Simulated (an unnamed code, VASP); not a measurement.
## SnS2 in two plane-wave programs

Wanted: the spread between two codes on one cell, functional and k mesh. The cell is taken from a series of runs on this material, whose earlier steps may have relaxed, scaled, displaced or heated it; both programs get it as it stands.

Main program and level: unnamed code; plane waves, with VASP 6.6.1 beside it; PBE.

## Step 1: The starting structure

The cell holds 3 atoms: 1 Sn and 2 S. Its edges and angles: a = 3.887 Å, b = 3.887 Å, c = 29.504 Å, α = 90.0°, β = 90.0°, γ = 120.0°. Vacuum lies along c.

## Step 2: unnamed code: zone-centre phonons, PBE

The unnamed code runs on its PAW soft_1 files.

Second derivatives magnify differences that forces hide, and they need a tight electronic threshold.

File input.yaml:

```yaml
crystal:
  lattice:
    - [3.8865495145, 0.0, 0.0]
    - [-1.9432747572, 3.3658506126, 0.0]
    - [0.0, 0.0, 29.504]
  atoms:
    - { symbol: Sn, position: [0.0, 0.0, 0.3389370933] }
    - { symbol: S, position: [0.3333333333, 0.6666666667, 0.3868130408] }
    - { symbol: S, position: [0.6666666667, 0.3333333333, 0.2910611458] }
  periodic: [true, true, false]
kpoints:
  mp_grid: { grid: [9, 9, 1] }
hamiltonian:
  xc: pbe
  pseudopotentials: { kind: paw, paw: { folder: soft_1 } }
scf:
  occupations: { method: fixed }
output:
  eigenvalues: true
phonons:
  method: dfpt
```

On the command line:

```console
$ dft run input.yaml --threads 4 --pin off --max-ram 16384MiB --backend cpu --events-out ev --progress --plain --runs-dir out
```

Numbers of over 12 decimals in the logs are rounded to 6 here.

The program printed:

```text
Warning: crystal.symmetry: narrowed to the stabiliser of the run's FFT grids — unitary ops 12 → 6. A phonons.method: dfpt run fills in the rows of the dynamical matrix that it does not solve by its symmetry operations, which is exact only for operations that map its FFT grids onto themselves: filled in by any other, the frequencies could depend on the order in which like atoms are typed, or, by more than the grids' own error, on where the crystal sits among the grids' points. Excluded: 6 operations. The run can therefore solve more perturbations, solve them on more k-points, or both, and cost more. [rest of the remark cut]
Engine: dft, aarch64-unknown-linux-gnu
Pseudopotentials: kind: paw
Pseudopotential: Sn, paw, valence charge 14, recommended cutoff 420 eV (normal), soft_1/Sn.paw
Pseudopotential: S, paw, valence charge 6, recommended cutoff 420 eV (normal), soft_1/S.paw
Functional definition: PBE
  parameter kappa = 0.804
  parameter beta = 0.066725
  exchange = pbe_x(kappa = kappa, mu = beta*pi^2/3)
  correlation = pbe_c(beta = beta)
Crystal: 3 atoms, lattice volume = 385.958 Å³
Basis set: ecut = 420 eV, 7599 PW (Γ), exchange–correlation on 54×54×400 points (8 copies of the dense FFT grid, shifted against one another)
Bands: 17, of which v1, the nominal top of the filled ones, is band 13 counted from 1 (12 counted from 0)
Symmetry: 12 space group operations
k-points: 25 of 81 (irreducible under 2 space group operations, time reversal used)
Non-local potential: Sn, projectors of the file, l = 0: 2, l = 1: 2, l = 2: 2, l = 3: 1
Non-local potential: S, projectors of the file, l = 0: 2, l = 1: 2, l = 2: 1
PAW form: soft (Blöchl's): semilocal exchange-correlation on the pseudo side does not see the compensation charge
PAW one-centre angular grid: Sn, 590 points (default); XC on 64 Gauss nodes
PAW one-centre angular grid: S, 110 points (default); XC on 64 Gauss nodes
Initial density: superposition of atomic densities (neutral atoms: chi_scale 0, normalization atom)
Initial wavefunctions: pseudopotential atomic-orbital guess
Functional: x = pbe(κ = 0.804, μ = 0.219515), c = pbe(β = 0.066725)
SCF iter   1: F=—  HF=-7829.991647 eV  |F-HF|=—  |Δ(HF+E_count)|=         —  Δρ=1.72e-2  dr2=2.00e0  ethr=3.10e-3  ⟨swp⟩=7.6  Hψ=2634  notcnv=0  defer=45
preconditioner: auto → none  [insulator: Δε(μ)=2.095 eV  Ē_g=15.247 eV  n_scr=16 (ndim 8)  ℏωp=9.6 eV  f_vac=0.768  ε∞_Penn≈1.4]
SCF iter   2: F=—  HF=-7829.511454 eV  |F-HF|=—  |Δ(HF+E_count)|=   4.80e-1  Δρ=8.44e-3  dr2=4.15e-1  ethr=3.10e-3  ⟨swp⟩=5.4  Hψ=1495  notcnv=0  defer=46
SCF iter   3: F=—  HF=-7829.417602 eV  |F-HF|=—  |Δ(HF+E_count)|=   9.39e-2  Δρ=4.03e-3  dr2=5.10e-2  ethr=1.60e-3  ⟨swp⟩=4.3  Hψ=985  notcnv=0  defer=49
SCF iter   4: F=—  HF=-7829.415290 eV  |F-HF|=—  |Δ(HF+E_count)|=   2.31e-3  Δρ=1.44e-3  dr2=6.39e-3  ethr=1.96e-4  ⟨swp⟩=3.5  Hψ=870  notcnv=0  defer=49
SCF iter   5: F=—  HF=-7829.415244 eV  |F-HF|=—  |Δ(HF+E_count)|=   4.62e-5  Δρ=1.97e-4  dr2=1.09e-4  ethr=2.46e-5  ⟨swp⟩=3.6  Hψ=808  notcnv=0  defer=49
SCF iter   6: F=—  HF=-7829.415306 eV  |F-HF|=—  |Δ(HF+E_count)|=   6.22e-5  Δρ=4.10e-5  dr2=5.02e-6  ethr=4.18e-7  ⟨swp⟩=3.4  Hψ=1024  notcnv=0  defer=49
SCF iter   7: F=—  HF=-7829.415310 eV  |F-HF|=—  |Δ(HF+E_count)|=   4.27e-6  Δρ=1.99e-5  dr2=1.60e-6  ethr=1.93e-8  ⟨swp⟩=3.0  Hψ=958  notcnv=0  defer=49
SCF iter   8: F=—  HF=-7829.415292 eV  |F-HF|=—  |Δ(HF+E_count)|=   1.85e-5  Δρ=4.79e-6  dr2=7.65e-8  ethr=6.17e-9  ⟨swp⟩=2.4  Hψ=857  notcnv=0  defer=49
SCF iter   9: F=—  HF=-7829.415292 eV  |F-HF|=—  |Δ(HF+E_count)|=   3.42e-8  Δρ=7.32e-7  dr2=2.51e-9  ethr=2.94e-10  ⟨swp⟩=2.8  Hψ=896  notcnv=0  defer=49
SCF iter  10: F=-7829.415292 eV  HF=-7829.415292 eV  |F-HF|=9.09e-13  |Δ(HF+E_count)|=  7.45e-10  Δρ=9.43e-8  dr2=4.86e-11  ethr=1.00e-12  ⟨swp⟩=23.1  Hψ=5802  notcnv=0
SCF 1 converged in 10 iterations: F = -7829.415292 eV  dr2 = 4.86e-11
  greatest PAW one-centre occupation: 0.993 electrons in one spin orbital (limit 2), on the Sn atom at site 0 (counted from 0), in its partial waves of l = 2
DFPT response loops at Γ: preconditioner auto → none (the input reference at scf.mixing.eps_inf says where Resta's filter doesn't serve); β = 0.50; Broyden in place of MSR1
SCF converged after 10 iterations
Free energy (F): -7829.415292 eV
Harris-Foulkes:  -7829.415292 eV  (|F-HF|=9.09e-13)
Internal energy: -7829.415292 eV  (E = F + TS)
E sigma→0 (E₀):  -7829.415292 eV
Fermi energy:    -6.954102 eV
--- Per-component energies (eV) ---
  E_band       = -459.087749
  E_kinetic    = 374.939653
  E_local      = -29972.570133  (includes V_loc(G=0)·N_el)
  E_nonlocal   = 213.713863
  E_hartree    = 14756.219645
  E_xc         = -300.517513
  E_vxc        = -241.587411  (∫ρ·V_xc dr)
  E_paw        = -5588.687115  (= ΣΔE_a)
  E_vpaw       = -346.023751  (= ΣTr[D̂ρ^β])
  E_aug_tail   = 0.000296  (compensation charges beyond the density's cutoff)
  E_ewald      = 12687.486012
  E_smearing   = -0.000000  (= −TS)
  E_closure    = 0.000000  (closes the sum)
  Σ components = -7829.415292   (vs F -7829.415292, Δ=0.00e0)
--- Band table (eV; the first three rows and the last of 25) ---
  k-point 0: bands = [... 9 lower, -7.6424, -7.3033, -7.3033, -7.2313, -5.3300, -3.6390, -1.9817, -1.9817]
  k-point 1: bands = [... 9 lower, -7.9952, -7.6389, -7.1810, -7.1528, -4.8784, -3.1146, -2.0137, -1.7115]
  k-point 2: bands = [... 9 lower, -8.5189, -8.2145, -7.1396, -7.1007, -4.7031, -2.5860, -1.1629, -1.1061]
  k-point 24: bands = [... 9 lower, -9.5924, -8.6170, -7.6124, -6.9541, -4.5168, -1.4033, -0.5696, -0.5458]
--- Phonons (Γ-DFPT): 6 representative perturbations + reference, on 25 of 81 k-points (Σ response iterations 30) ---
  ASR residual: 2.094e-4 → 0.000e0 eV/Å²; symmetrization residual: 9.516e-6 eV/Å²
  The last average, over the group as it would stand without the narrowing to the FFT grids, took up to 3.215e-6 eV/Å² of the zone centre's force constants
  ASR residual per site (eV/Å²): 1.43e-4 2.09e-4 2.03e-4
  Γ frequencies (cm⁻¹): 0.00 0.00 0.00 169.59 169.59 184.82 184.82 262.88 308.21
  non-analytic LO–TO correction: not included (Born effective charges unavailable; polar crystals: no LO–TO splitting at Γ)
```

Elapsed: 31 s, on 4 threads of Arm Neoverse V2, shared host; peak memory 1.1 GiB.

The column dr2 measures how far the density is from self-consistency, as an energy; F and HF (Harris–Foulkes) agree once it is small.

## Step 3: VASP: zone-centre phonons, PBE

The same cell, functional and mesh now go to VASP, with its own data sets.

Lines of VASP's logs that name or quote its potential files are left out.

File INCAR:

```
SYSTEM = SnS2
PREC = Accurate
ENCUT = 500
EDIFF = 1E-08
NELM = 120
ISMEAR = 0
SIGMA = 0.01
LREAL = .FALSE.
ALGO = Normal
GGA = PE
NBANDS = 19
LORBIT = 11
LWAVE = .FALSE.
LCHARG = .FALSE.
ISIF = 2
LDIPOL = .TRUE.
IDIPOL = 3
DIPOL = 0.5 0.5 0.339
LVHAR = .TRUE.
IBRION = 8
LASPH = .TRUE.
GGA_COMPAT = .FALSE.
EFERMI = MIDGAP
NELMDL = -8
KPAR = 2
```

File POSCAR:

```
SnS2
1.0
    3.8865495145      0.0000000000      0.0000000000
   -1.9432747572      3.3658506126      0.0000000000
    0.0000000000      0.0000000000     29.5040000000
Sn S
1 2
Direct
    0.0000000000      0.0000000000      0.3389370933
    0.3333333333      0.6666666667      0.3868130408
    0.6666666667      0.3333333333      0.2910611458
```

File KPOINTS:

```
Automatic mesh
0
Gamma
9 9 1
0 0 0
```

The projector-augmented-wave data sets are Sn_d and S (PBE family, release 64).

On the command line:

```console
$ mpirun -np 2 vasp_std
```

The program printed:

```text
[banner, memory and clock lines left out]
running    2 mpi-ranks, on    1 nodes
 distrk:  each k-point on    1 cores,    2 groups
 distr:  one band on    1 cores,    1 groups

 POSCAR found type information on POSCAR SnS
 POSCAR found :  2 types and       3 ions
 LDA part: xc-table for (Slater+PW92), standard interpolation
 POSCAR, INCAR and KPOINTS ok, starting setup
 FFT: planning ... GRIDC
 FFT: planning ... GRID_SOFT
 FFT: planning ... GRID
 WAVECAR not read
 entering main loop
       N       E                     dE             d eps       ncg     rms          rms(c)
DAV:   1     0.177751051341E+03    0.17775E+03   -0.10143E+04   552   0.978E+02
DAV:   2     0.103377463962E+02   -0.16741E+03   -0.16408E+03   613   0.218E+02
DAV:   3    -0.129030425252E+02   -0.23241E+02   -0.23168E+02   572   0.892E+01
DAV:   4    -0.136266069758E+02   -0.72356E+00   -0.72266E+00   666   0.196E+01
DAV:   5    -0.136395762998E+02   -0.12969E-01   -0.12968E-01   686   0.262E+00
DAV:   6    -0.136399124543E+02   -0.33615E-03   -0.33615E-03   695   0.326E-01
DAV:   7    -0.136399230506E+02   -0.10596E-04   -0.10596E-04   721   0.463E-02
DAV:   8    -0.136399231763E+02   -0.12569E-06   -0.12555E-06   695   0.571E-03    0.721E+00
DAV:   9    -0.130889699266E+02    0.55095E+00   -0.12899E+00   696   0.111E+01    0.539E+00
DAV:  10    -0.130765020973E+02    0.12468E-01   -0.38852E-01   535   0.386E+00    0.111E+00
DAV:  11    -0.130694693266E+02    0.70328E-02   -0.55282E-02   607   0.219E+00    0.585E-01
DAV:  12    -0.130702251575E+02   -0.75583E-03   -0.42410E-03   495   0.458E-01    0.137E-01
DAV:  13    -0.130702412332E+02   -0.16076E-04   -0.43542E-04   691   0.187E-01    0.846E-02
DAV:  14    -0.130703595835E+02   -0.11835E-03   -0.12854E-04   535   0.696E-02    0.180E-02
[...]
DAV:  20    -0.130703907371E+02   -0.17247E-05   -0.23101E-08   527   0.735E-04    0.118E-03
DAV:  21    -0.130703938087E+02   -0.30716E-05   -0.53515E-08   477   0.800E-04    0.102E-03
DAV:  22    -0.130703952092E+02   -0.14005E-05   -0.14017E-08   495   0.361E-04    0.719E-04
DAV:  23    -0.130703958557E+02   -0.64652E-06   -0.87439E-09   486   0.339E-04    0.345E-04
DAV:  24    -0.130703960607E+02   -0.20499E-06   -0.15323E-09   522   0.189E-04    0.159E-04
DAV:  25    -0.130703961580E+02   -0.97233E-07   -0.52631E-10   482   0.949E-05    0.181E-05
DAV:  26    -0.130703962101E+02   -0.52145E-07   -0.48607E-10   489   0.758E-05    0.774E-05
DAV:  27    -0.130703962166E+02   -0.64679E-08    0.29482E-10   433   0.300E-05
   1 F= -.13070396E+02 E0= -.13070396E+02  d E =0.000000E+00
 Linear response reoptimize wavefunctions to high precision
DAV:   1    -0.130703962212E+02   -0.46384E-08    0.27332E-10   470   0.320E-05
DAV:   2    -0.130703962211E+02    0.80036E-10    0.31987E-10   391   0.122E-05
 Linear response DOF=           4
 Linear response progress:
  Degree of freedom:   1/  4
       N       E                     dE             d eps       ncg     rms          rms(c)
RMM:   1    -0.208750646167E+00   -0.20875E+00    0.74117E-01  1135   0.132E+01
RMM:   2    -0.213964011032E+00   -0.52134E-02   -0.15327E-02  1722   0.927E-01    0.104E-01
RMM:   3    -0.213757078387E+00    0.20693E-03   -0.13775E-03  1875   0.257E-01    0.584E-02
RMM:   4    -0.213392929964E+00    0.36415E-03   -0.15040E-04  1881   0.891E-02    0.234E-02
RMM:   5    -0.213264328782E+00    0.12860E-03   -0.27299E-05  1903   0.372E-02    0.717E-03
RMM:   6    -0.213272290892E+00   -0.79621E-05   -0.36138E-06  2060   0.142E-02    0.239E-03
RMM:   7    -0.213281806420E+00   -0.95155E-05   -0.47202E-07  2058   0.528E-03    0.546E-04
RMM:   8    -0.213285864839E+00   -0.40584E-05    0.27100E-07  2117   0.224E-03    0.761E-05
RMM:   9    -0.213286722598E+00   -0.85776E-06   -0.16127E-07  2122   0.922E-04    0.489E-05
RMM:  10    -0.213286746499E+00   -0.23902E-07    0.45422E-08  2170   0.410E-04    0.251E-05
RMM:  11    -0.213286825555E+00   -0.79055E-07    0.39794E-08  2160   0.189E-04    0.228E-05
RMM:  12    -0.213286828382E+00   -0.28273E-08    0.20908E-08  2175   0.955E-05    0.273E-05
 first order change of Fermi-energy   0.62429E-04
 force on displaced ion       1 direction 1 :  -4.357   0.000   0.000
 Linear response progress:
  Degree of freedom:   2/  4
       N       E                     dE             d eps       ncg     rms          rms(c)
RMM:   1    -0.238241340694E+00   -0.23824E+00    0.12644E+00   597   0.147E+01
RMM:   2    -0.249554579754E+00   -0.11313E-01   -0.35043E-02   908   0.121E+00    0.428E-01
RMM:   3    -0.230909648523E+00    0.18645E-01   -0.23989E-02   925   0.652E-01    0.256E-01
RMM:   4    -0.227797890978E+00    0.31118E-02   -0.28834E-03   925   0.258E-01    0.105E-01
RMM:   5    -0.226633771658E+00    0.11641E-02   -0.16435E-03   947   0.167E-01    0.809E-02
RMM:   6    -0.226541366627E+00    0.92405E-04   -0.14480E-04   956   0.545E-02    0.423E-02
RMM:   7    -0.226340410776E+00    0.20096E-03   -0.28434E-04   908   0.707E-02    0.108E-02
RMM:   8    -0.226355889620E+00   -0.15479E-04   -0.22317E-05   982   0.210E-02    0.741E-03
RMM:   9    -0.226420458440E+00   -0.64569E-04   -0.11943E-05   904   0.124E-02    0.386E-03
RMM:  10    -0.226443159168E+00   -0.22701E-04   -0.79990E-06   920   0.649E-03    0.215E-03
RMM:  11    -0.226462665566E+00   -0.19506E-04   -0.38456E-06   920   0.507E-03    0.592E-04
RMM:  12    -0.226465177523E+00   -0.25120E-05   -0.41389E-06   962   0.293E-03    0.809E-04
RMM:  13    -0.226466920492E+00   -0.17430E-05   -0.14387E-06   937   0.199E-03    0.185E-04
RMM:  14    -0.226465192433E+00    0.17281E-05   -0.29087E-07  1009   0.895E-04    0.262E-04
[...]
RMM:  19    -0.226458383256E+00    0.59346E-06    0.50533E-09   906   0.104E-04    0.238E-05
RMM:  20    -0.226458404818E+00   -0.21562E-07    0.17327E-08   994   0.337E-05    0.154E-05
RMM:  21    -0.226458385671E+00    0.19147E-07    0.84958E-09   938   0.220E-05    0.345E-06
RMM:  22    -0.226458360201E+00    0.25470E-07   -0.77788E-10   917   0.146E-05    0.279E-06
RMM:  23    -0.226458377398E+00   -0.17196E-07    0.24355E-09   920   0.110E-05    0.556E-07
RMM:  24    -0.226458389347E+00   -0.11950E-07   -0.89865E-10   871   0.876E-06    0.905E-07
RMM:  25    -0.226458415117E+00   -0.25770E-07   -0.13692E-10   903   0.920E-06    0.148E-06
RMM:  26    -0.226458420481E+00   -0.53640E-08    0.16900E-09   741   0.782E-06    0.152E-06
 first order change of Fermi-energy   0.15403E+00
 force on displaced ion       1 direction 3 :  -0.000  -0.000  -8.518
 Linear response progress:
  Degree of freedom:   3/  4
       N       E                     dE             d eps       ncg     rms          rms(c)
RMM:   1    -0.102949759590E+00   -0.10295E+00    0.17720E-02  3641   0.181E+00
RMM:   2    -0.101984343493E+00    0.96542E-03   -0.30829E-03  2806   0.349E-01    0.123E-01
RMM:   3    -0.102309106324E+00   -0.32476E-03   -0.29593E-04  3017   0.109E-01    0.573E-02
RMM:   4    -0.102648502616E+00   -0.33940E-03   -0.89857E-05  3073   0.546E-02    0.139E-02
RMM:   5    -0.102696669172E+00   -0.48167E-04   -0.85447E-06  3262   0.184E-02    0.678E-03
RMM:   6    -0.102680264800E+00    0.16404E-04   -0.85606E-07  3183   0.541E-03    0.325E-03
RMM:   7    -0.102695191110E+00   -0.14926E-04   -0.38845E-07  3184   0.253E-03    0.567E-04
RMM:   8    -0.102693188213E+00    0.20029E-05    0.33310E-07  3436   0.753E-04    0.177E-04
RMM:   9    -0.102692671529E+00    0.51668E-06   -0.19544E-07  3292   0.263E-04    0.543E-05
RMM:  10    -0.102693212699E+00   -0.54117E-06   -0.34523E-07  3454   0.113E-04    0.246E-05
RMM:  11    -0.102693273806E+00   -0.61107E-07    0.60590E-07  3512   0.474E-05    0.160E-05
RMM:  12    -0.102693233429E+00    0.40377E-07    0.10951E-07  3439   0.273E-05    0.418E-06
RMM:  13    -0.102693233529E+00   -0.10068E-09   -0.33466E-08  3343   0.193E-05    0.114E-06
 first order change of Fermi-energy  -0.45821E-04
 force on displaced ion       2 direction 1 :  -3.080  -0.001   0.000
 Linear response progress:
  Degree of freedom:   4/  4
       N       E                     dE             d eps       ncg     rms          rms(c)
RMM:   1    -0.152830627286E+00   -0.15283E+00   -0.98730E-02  1078   0.197E+00
RMM:   2    -0.129769843178E+00    0.23061E-01   -0.97155E-03   916   0.547E-01    0.212E-01
RMM:   3    -0.128562701277E+00    0.12071E-02   -0.27119E-03   857   0.215E-01    0.103E-01
RMM:   4    -0.128396733731E+00    0.16597E-03   -0.36235E-04   879   0.962E-02    0.409E-02
RMM:   5    -0.128499355067E+00   -0.10262E-03   -0.56798E-05   948   0.364E-02    0.241E-02
RMM:   6    -0.128659977285E+00   -0.16062E-03   -0.19293E-05   930   0.201E-02    0.594E-03
RMM:   7    -0.128720953325E+00   -0.60976E-04   -0.29500E-06   945   0.706E-03    0.328E-03
RMM:   8    -0.128787981246E+00   -0.67028E-04   -0.20565E-06   862   0.511E-03    0.164E-03
RMM:   9    -0.128805117860E+00   -0.17137E-04    0.65984E-09   939   0.227E-03    0.739E-04
RMM:  10    -0.128840321340E+00   -0.35203E-04    0.14937E-06   904   0.286E-03    0.484E-04
RMM:  11    -0.128840726826E+00   -0.40549E-06    0.24695E-06   945   0.730E-04    0.227E-04
RMM:  12    -0.128845069033E+00   -0.43422E-05    0.69351E-07   938   0.119E-03    0.113E-04
RMM:  13    -0.128844873779E+00    0.19525E-06   -0.23672E-06   961   0.385E-04    0.768E-05
RMM:  14    -0.128844042226E+00    0.83155E-06    0.64778E-08   938   0.500E-04    0.760E-05
[...]
RMM:  18    -0.128841544774E+00    0.99503E-07    0.24006E-08   957   0.356E-05    0.348E-06
RMM:  19    -0.128841501185E+00    0.43589E-07    0.94815E-09   934   0.282E-05    0.181E-06
RMM:  20    -0.128841516923E+00   -0.15739E-07   -0.46688E-09   923   0.168E-05    0.119E-06
RMM:  21    -0.128841598536E+00   -0.81613E-07   -0.70972E-09   863   0.173E-05    0.691E-07
RMM:  22    -0.128841635959E+00   -0.37423E-07    0.22597E-09   876   0.148E-05    0.586E-07
RMM:  23    -0.128841704923E+00   -0.68964E-07   -0.60549E-09   863   0.151E-05    0.361E-07
RMM:  24    -0.128841723726E+00   -0.18802E-07   -0.65625E-09   721   0.142E-05    0.220E-07
RMM:  25    -0.128841731918E+00   -0.81918E-08   -0.89434E-09   757   0.142E-05    0.528E-08
 first order change of Fermi-energy  -0.62929E+00
 force on displaced ion       2 direction 3 :   0.000  -0.000  -9.050
 Linear response finished
```

## Going back: the dipole correction in a response run

The input of VASP's phonon run in step 3 combines linear response (IBRION = 8) with the dipole correction (LDIPOL). VASP doesn't warn of that, but in this version the combination can spoil the modes that move atoms along the normal. The modes show it: a free slab can be moved in any direction at no cost, so three of them must be zero, yet only two lie within 10 cm⁻¹ of zero.

The rerun leaves the dipole correction out. Changes to INCAR:

```diff
-LDIPOL = .TRUE.
-IDIPOL = 3
-DIPOL = 0.5 0.5 0.339
-LVHAR = .TRUE.
-KPAR = 2
+KPAR = 4
```

KPAR shares the k points among the ranks. Before and after:

| run | LDIPOL |
| --- | --- |
| first run | on |
| rerun | off |
| finite displacements | on |

The modes in cm⁻¹, with imaginary ones negative and each column sorted, so that a row need not be the same vibration throughout:

| no. | first run | rerun | finite displacements | unnamed code, unchanged |
| --- | --- | --- | --- | --- |
| 1 | -54.2 | -0.2 | -0.1 | 0.0 |
| 2 | -0.1 | -0.2 | -0.1 | 0.0 |
| 3 | -0.1 | -0.1 | 0.0 | 0.0 |
| 4 | 168.5 | 168.5 | 168.3 | 169.6 |
| 5 | 168.5 | 168.5 | 168.3 | 169.6 |
| 6 | 183.9 | 183.9 | 183.8 | 184.8 |
| 7 | 183.9 | 183.9 | 183.8 | 184.8 |
| 8 | 263.1 | 262.8 | 263.0 | 262.9 |
| 9 | 326.7 | 308.5 | 309.3 | 308.2 |

Finite displacements (IBRION = 6) are an independent check, and do work with the dipole correction. Row by row, the rerun and that check differ by at most 0.8 cm⁻¹. The first run was on 2 MPI ranks of AMD EPYC 7B13 (Zen 3), shared host. The new runs used another build of VASP 6.6.1, on 4 MPI ranks of AMD EPYC (Zen 3) in a virtual machine, shared host.

Row by row, the first run and the rerun differ most at no. 1 (-54.2 against -0.2 cm⁻¹) and no. 9 (326.7 against 308.5 cm⁻¹). Row by row, the rerun and the unnamed code differ by at most 1.2 cm⁻¹. The new values replace the first ones. The other numbers above are still those of the first settings.

(Continued in part 2 of 2.)

[Lines on the potential files, build, host, timing and source positions are cut from VASP's logs without a mark.]

[Logs are printed without paths, hosts, clocks, repeated set-up lines and the standing remarks that a program may print on its own settings, such as how far it seeks lower states.]

[Hosts, paths, dates, database ids (printed as entryN), source tags and the programs' standing remarks are cut or masked in the printed files.]

[VASP runs that did not converge can be left out without a line of their own.]
